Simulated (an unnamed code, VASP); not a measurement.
# Cross-check of HfO2 between VASP and the unnamed code

Aim: how closely do two programs agree when they are given the same cell, functional and k mesh? The cell is taken from a series of runs on this material, whose earlier steps may have relaxed, scaled, displaced or heated it; both programs get it as it stands.

Calculated with the unnamed code; plane waves, with VASP 6.6.1 beside it; PBE.

## Step 1: The starting structure

The cell holds 3 atoms: 1 Hf and 2 O. Its edges and angles: a = 3.252 Å, b = 3.204 Å, c = 28.308 Å, α = 90.0°, β = 90.0°, γ = 120.5°. Vacuum lies along c.

## Step 2: unnamed code: zone-centre phonons, PBE, pair 1

The unnamed code runs on its PAW soft_1 files.

Second derivatives magnify differences that forces hide, and they need a tight electronic threshold.

File input.yaml:

```yaml
crystal:
  lattice:
    - [3.2523832784, 0.0, 0.0]
    - [-1.6261916392, 2.7603136111, 0.0]
    - [0.0, 0.0, 28.308]
  atoms:
    - { symbol: Hf, position: [0.0, 0.0, 0.3532570298] }
    - { symbol: O, position: [0.3344793864, 0.6689587728, 0.388068382] }
    - { symbol: O, position: [0.6655206136, 0.3310412272, 0.3184456776] }
  periodic: [true, true, false]
kpoints:
  mp_grid: { grid: [9, 9, 1] }
hamiltonian:
  xc: pbe
  pseudopotentials: { kind: paw, paw: { folder: soft_1 } }
scf:
  occupations: { method: fixed }
output:
  eigenvalues: true
phonons:
  method: dfpt
```

Run with:

```
dft run input.yaml --threads 4 --pin off --max-ram 16384MiB --backend cpu --events-out ev --progress --plain --runs-dir out
```

Numbers of over 12 decimals in the logs are rounded to 6 here.

What it wrote:

```text
Warning: crystal.symmetry: narrowed to the stabiliser of the run's FFT grids — unitary ops 4 → 2. A phonons.method: dfpt run fills in the rows of the dynamical matrix that it does not solve by its symmetry operations, which is exact only for operations that map its FFT grids onto themselves: filled in by any other, the frequencies could depend on the order in which like atoms are typed, or, by more than the grids' own error, on where the crystal sits among the grids' points. Excluded: 2 operations. The run can therefore solve more perturbations, solve them on more k-points, or both, and cost more. [rest of the remark cut]
Engine: dft, aarch64-unknown-linux-gnu
Pseudopotentials: kind: paw
Pseudopotential: Hf, paw, valence charge 26, recommended cutoff 420 eV (normal), soft_1/Hf.paw
Pseudopotential: O, paw, valence charge 6, recommended cutoff 420 eV (normal), soft_1/O.paw
Functional definition: PBE
  parameter kappa = 0.804
  parameter beta = 0.066725
  exchange = pbe_x(kappa = kappa, mu = beta*pi^2/3)
  correlation = pbe_c(beta = beta)
Crystal: 3 atoms, lattice volume = 254.138 Å³
Basis set: ecut = 420 eV, 5031 PW (Γ), exchange–correlation on 48×48×384 points (8 copies of the dense FFT grid, shifted against one another)
Bands: 23, of which v1, the nominal top of the filled ones, is band 19 counted from 1 (18 counted from 0)
Symmetry: 4 space group operations
k-points: 25 of 81 (irreducible under 2 space group operations, time reversal used)
Non-local potential: Hf, projectors of the file, l = 0: 3, l = 1: 2, l = 2: 2, l = 3: 3
Non-local potential: O, projectors of the file, l = 0: 2, l = 1: 2, l = 2: 1
PAW form: soft (Blöchl's): semilocal exchange-correlation on the pseudo side does not see the compensation charge
PAW one-centre angular grid: Hf, 590 points (default); XC on 64 Gauss nodes
PAW one-centre angular grid: O, 110 points (default); XC on 64 Gauss nodes
Initial density: superposition of atomic densities (neutral atoms: chi_scale 0, normalization atom)
Initial wavefunctions: pseudopotential atomic-orbital guess
Functional: x = pbe(κ = 0.804, μ = 0.219515), c = pbe(β = 0.066725)
SCF iter   1: F=—  HF=-16865.820205 eV  |F-HF|=—  |Δ(HF+E_count)|=         —  Δρ=7.35e-2  dr2=1.46e1  ethr=3.10e-3  ⟨swp⟩=6.5  Hψ=2990  notcnv=0  defer=45
preconditioner: auto → none  [insulator: Δε(μ)=7.552 eV  Ē_g=18.045 eV  n_scr=16 (ndim 8)  ℏωp=14.0 eV  f_vac=0.809  ε∞_Penn≈1.6]
SCF iter   2: F=—  HF=-16863.609162 eV  |F-HF|=—  |Δ(HF+E_count)|=    2.21e0  Δρ=6.42e-2  dr2=7.73e0  ethr=3.10e-3  ⟨swp⟩=5.0  Hψ=2079  notcnv=0  defer=41
SCF iter   3: F=—  HF=-16861.854421 eV  |F-HF|=—  |Δ(HF+E_count)|=    1.75e0  Δρ=1.11e-2  dr2=2.55e-1  ethr=3.10e-3  ⟨swp⟩=4.5  Hψ=1793  notcnv=0  defer=45
SCF iter   4: F=—  HF=-16861.828958 eV  |F-HF|=—  |Δ(HF+E_count)|=   2.55e-2  Δρ=3.72e-3  dr2=2.81e-2  ethr=6.71e-4  ⟨swp⟩=3.9  Hψ=1469  notcnv=0  defer=50
SCF iter   5: F=—  HF=-16861.823747 eV  |F-HF|=—  |Δ(HF+E_count)|=   5.21e-3  Δρ=9.23e-4  dr2=2.85e-3  ethr=7.38e-5  ⟨swp⟩=3.2  Hψ=1363  notcnv=0  defer=50
SCF iter   6: F=—  HF=-16861.823031 eV  |F-HF|=—  |Δ(HF+E_count)|=   7.16e-4  Δρ=1.80e-4  dr2=5.25e-5  ethr=7.50e-6  ⟨swp⟩=3.3  Hψ=1370  notcnv=0  defer=50
SCF iter   7: F=—  HF=-16861.823027 eV  |F-HF|=—  |Δ(HF+E_count)|=   4.38e-6  Δρ=8.53e-5  dr2=1.59e-5  ethr=1.38e-7  ⟨swp⟩=3.6  Hψ=1447  notcnv=0  defer=50
SCF iter   8: F=—  HF=-16861.823025 eV  |F-HF|=—  |Δ(HF+E_count)|=   1.68e-6  Δρ=3.66e-5  dr2=4.76e-6  ethr=4.19e-8  ⟨swp⟩=3.0  Hψ=1245  notcnv=0  defer=49
SCF iter   9: F=—  HF=-16861.823026 eV  |F-HF|=—  |Δ(HF+E_count)|=   1.20e-6  Δρ=7.79e-6  dr2=2.09e-7  ethr=1.25e-8  ⟨swp⟩=3.5  Hψ=1241  notcnv=0  defer=46
SCF iter  10: F=—  HF=-16861.823027 eV  |F-HF|=—  |Δ(HF+E_count)|=   7.24e-7  Δρ=6.66e-7  dr2=1.24e-9  ethr=5.51e-10  ⟨swp⟩=3.1  Hψ=1332  notcnv=0  defer=44
SCF iter  11: F=-16861.823027 eV  HF=-16861.823027 eV  |F-HF|=7.64e-11  |Δ(HF+E_count)|=  3.42e-10  Δρ=1.25e-7  dr2=4.29e-11  ethr=1.00e-12  ⟨swp⟩=23.0  Hψ=7182  notcnv=0
SCF 1 converged in 11 iterations: F = -16861.823027 eV  dr2 = 4.29e-11
  greatest PAW one-centre occupation: 0.999 electrons in one spin orbital (limit 2), on the Hf atom at site 0 (counted from 0), in its partial waves of l = 0
DFPT response loops at Γ: preconditioner auto → none (the input reference at scf.mixing.eps_inf says where Resta's filter doesn't serve); β = 0.50; Broyden in place of MSR1
SCF converged after 11 iterations
Free energy (F): -16861.823027 eV
Harris-Foulkes:  -16861.823027 eV  (|F-HF|=7.64e-11)
Internal energy: -16861.823027 eV  (E = F + TS)
E sigma→0 (E₀):  -16861.823027 eV
Fermi energy:    -7.944566 eV
--- Per-component energies (eV) ---
  E_band       = -818.943289
  E_kinetic    = 741.862683
  E_local      = -98026.511150  (includes V_loc(G=0)·N_el)
  E_nonlocal   = 169.036616
  E_hartree    = 48442.384705
  E_xc         = -409.266967
  E_vxc        = -436.868585  (∫ρ·V_xc dr)
  E_paw        = -8025.900554  (= ΣΔE_a)
  E_vpaw       = -151.233055  (= ΣTr[D̂ρ^β])
  E_aug_tail   = 0.001501  (compensation charges beyond the density's cutoff)
  E_ewald      = 40246.570139
  E_smearing   = -0.000000  (= −TS)
  E_closure    = -0.000000  (closes the sum)
  Σ components = -16861.823027   (vs F -16861.823027, Δ=0.00e0)
--- Band table (eV; the first three rows and the last of 25) ---
  k-point 0: bands = [... 15 lower, -11.2330, -8.5322, -8.1742, -8.0906, -2.8243, -2.6596, -2.2577, -0.5306]
  k-point 1: bands = [... 15 lower, -11.0737, -8.6180, -8.3594, -8.3259, -2.7446, -2.5196, -1.8777, -0.4183]
  k-point 2: bands = [... 15 lower, -10.7431, -9.4752, -8.7185, -8.0207, -2.8858, -1.8212, -1.4476, -0.1475]
  k-point 24: bands = [... 15 lower, -10.3647, -9.2965, -9.2961, -8.0941, -2.3810, -2.0172, -1.2483, 1.1559]
--- Phonons (Γ-DFPT): 9 representative perturbations + reference, on 25 of 81 k-points (Σ response iterations 42) ---
  ASR residual: 1.400e-4 → 0.000e0 eV/Å²; symmetrization residual: 4.346e-6 eV/Å²
  The last average, over the group as it would stand without the narrowing to the FFT grids, took up to 9.934e-7 eV/Å² of the zone centre's force constants
  ASR residual per site (eV/Å²): 9.13e-5 1.26e-4 1.40e-4
  Γ frequencies (cm⁻¹): 0.00 0.00 0.00 262.61 281.42 504.29 517.19 533.66 547.50
  non-analytic LO–TO correction: not included (Born effective charges unavailable; polar crystals: no LO–TO splitting at Γ)
```

It took 51 s on 4 threads of Arm Neoverse V1, shared host; peak memory 0.94 GiB.

The column dr2 measures how far the density is from self-consistency, as an energy; F and HF (Harris–Foulkes) agree once it is small.

(Part 1 of 3 ends here.)

[Lines on the potential files, build, host, timing and source positions are cut from VASP's logs without a mark.]

[Logs are printed without paths, hosts, clocks, repeated set-up lines and the standing remarks that a program may print on its own settings, such as how far it seeks lower states.]

[Hosts, paths, dates, database ids (printed as entryN), source tags and the programs' standing remarks are cut or masked in the printed files.]

[VASP runs that did not converge can be left out without a line of their own.]
